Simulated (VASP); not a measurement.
## MgO: single point with LDA

Crystal: MgO.

```
Mg O
1.0
     0.00000    2.13515    2.13515
     2.13515    0.00000    2.13515
     2.13515    2.13515    0.00000
Mg O
1 1
Cartesian
  0.0000 0.0000 0.0000
  2.1351 2.1351 2.2227
```

This cell differs from its parent crystal: all O atoms moved +0.087 Å, as atom 2 along Cartesian [0 0 1].

```
Program                : VASP 6.6.1
Task                   : single point
Functional             : LDA
Potentials or basis    : VASP PAW LDA potentials, release 64 (Mg_sv, O)
Cutoff                 : 600 eV
k mesh                 : 10 × 10 × 10
Occupations            : gaussian, width 0.05 eV
Spin                   : no spin polarisation
Dipole correction      : no
Further INCAR settings : ALGO = Normal; EDIFF = 1e-06; NBANDS = 15
```

```yaml
Pressure: -10.8 GPa
Largest_force: 0.385 eV/Å
Band_gap_on_the_k_mesh: 4.29 eV, direct
```

Forces in eV/Å, atoms in the order of the input:
```
Mg   0.000  0.000  0.385
O    0.000  0.000 -0.385
```

Stress tensor (GPa, compression positive):
```
-11.55   0.00   0.00
  0.00 -11.55   0.00
  0.00   0.00  -9.27
```

Levels at points of the mesh, in eV from the valence-band top:
```
           k point  band 5  band 6  band 7  band 8  band 9  band 10  band 11  band 12
(0.00, 0.00, 0.00)  -16.78   -0.01    0.00    0.00    4.29    15.32    15.33    15.33
(0.50, 0.00, 0.00)  -15.51   -4.50   -0.62   -0.62    7.49    11.93    15.59    15.62
(0.50, 0.50, 0.00)  -15.29   -3.94   -1.30   -1.30    8.85     9.28    12.48    18.05
(0.00, 0.50, 0.50)  -15.29   -3.95   -1.31   -1.31    8.87     9.29    12.48    18.03
```

It took 18 s on 1 thread of Intel(R) Xeon(R) Platinum 8488C (Sapphire Rapids), with other jobs on the host, peak memory 0.14 GiB.

Caveat: the cell differs from its parent crystal (all O atoms moved +0.087 Å, as atom 2 along Cartesian [0 0 1]); the cutoff is under 1.25 times the usual one of these potentials, so pressure, stress and relaxed cells hold a basis-set (Pulay) error.

A second look at the settings:

A setting needs another look in the VASP run above. ENCUT = 600 eV leaves little margin over the default cutoff (ENMAX) of the Mg_sv potential. An incomplete basis shows most in the stress, where it acts as a false pressure (Pulay stress), and so also in a relaxed cell. The usual choice for stresses is about 1.3 times the largest ENMAX.

The run was repeated with this line in the INCAR, all else as before:

```
ENCUT = 650
```

|  | first run | second run |
| --- | --- | --- |
| pressure (GPa) | -10.79 | -11.13 |
| gap on the k mesh (eV) | 4.29 | 4.29 |
| largest force on an atom (eV/Å) | 0.385 | 0.384 |

With the change the pressure falls by 0.34 GPa. As far as this setting goes, the second run's values are the better ones. The other settings and the input cell are as before, and weren't tested.

Both runs used VASP 6.6.1, the later one in a build with local bug fixes that don't change this comparison. The second took 14 s on one core of an Intel Xeon 6975P-C, on a shared host.

Launch command:

```sh
cat potpaw_LDA.64/Mg_sv/POTCAR potpaw_LDA.64/O/POTCAR > POTCAR
mpirun -np 1 vasp_std > vasp.out
```
